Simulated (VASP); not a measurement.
Runs of VASP 6.6.1 on Hf2F3. The structure is that of space group Pm-3m (No. 221), or close to it. The cells are those of the table. 

```tsv
task	cell	k mesh	cutoff (eV)	gap on the mesh (eV)	pressure (GPa)	relaxed volume (Å³/atom)
single point	a = 4.462 Å, 5 atoms	4 × 4 × 4	520	none	-5.4	-
single point	a = 4.370 Å, 5 atoms	8 × 8 × 8	520	none	(a)	-
single point	a = 4.380 Å, 5 atoms	4 × 4 × 4	520	none	(b)	-
relaxation of cell and atoms	relaxed from a = 4.462 Å, 5 atoms	4 × 4 × 4	600	-	0.0	16.40
relaxation of cell and atoms	relaxed from a = 4.380 Å, 5 atoms	8 × 8 × 8	600	-	0.0	16.36
```

Alike in all rows: level PBE; potentials or basis VASP PAW PBE potentials, release 64 (Hf_pv, F); no spin polarisation; smearing gaussian 0.1 eV.

**Question.** Fill in the values left out.

**Answer.** (a) -1.5; (b) -1.7.

Caveats: spin-orbit coupling is left out, which moves the levels of the heavy elements; an odd number of electrons without spin polarisation forces a metal (some runs); a magnetic or distorted state may lie lower (some runs); the bands computed are all filled at some k points, so no gap is given (some runs).

A k mesh can miss the band edges, and the runs leave out spin-orbit coupling on Hf.

A gap of «none» marks levels without a gap at the run's occupations.

Wall time of the runs with 5 atoms in the input: PBE single point (3 runs), 42 to 81 s each; PBE cell relaxation (2 runs), 1.8 to 4.6 min each. They ran on one MPI rank of Intel Xeon 8259CL. Launch command: `mpirun -np 1 vasp_std > vasp.out`. Each time covers all that its run computed. The hosts were shared with other jobs.

A second look at the settings:

The output of some of the VASP runs behind these results holds a warning:

```
Your highest band is occupied at some k-points! Unless you are
performing a calculation for an insulator or semiconductor, without
unoccupied bands, you have included TOO FEW BANDS!! Please increase
the parameter NBANDS in file INCAR to ensure that the highest band
is unoccupied at all k-points. It is always recommended to include
a few unoccupied bands to accelerate the convergence of
molecular-dynamics runs (even for insulators or semiconductors),
since the presence of unoccupied bands improves wavefunction
prediction and helps to suppress 'band-crossings'.
```

With so few bands the highest one wasn't always empty. A run without an empty band can't tell whether further states should be occupied, and if they should, its results are off.

Each run in the table below was done again with the change shown and all else as before. The warning no longer appears. No other runs are compared here.

| run | change | quantity | first run | second run |
| --- | --- | --- | --- | --- |
| Hf2F3, PBE, 4×4×4 mesh | NBANDS default → 34 | relaxed volume per atom (Å³) | 16.40 | 16.40 |
| Hf2F3, PBE, 8×8×8 mesh | NBANDS default → 34 | relaxed volume per atom (Å³) | 16.36 | 16.36 |

The values in the table hardly move, which could only be known by checking.

All runs used VASP 6.6.1, the later ones in a build with local bug fixes. The second runs took 56 s to 118 s each on one core of an Intel Xeon, on a shared host.
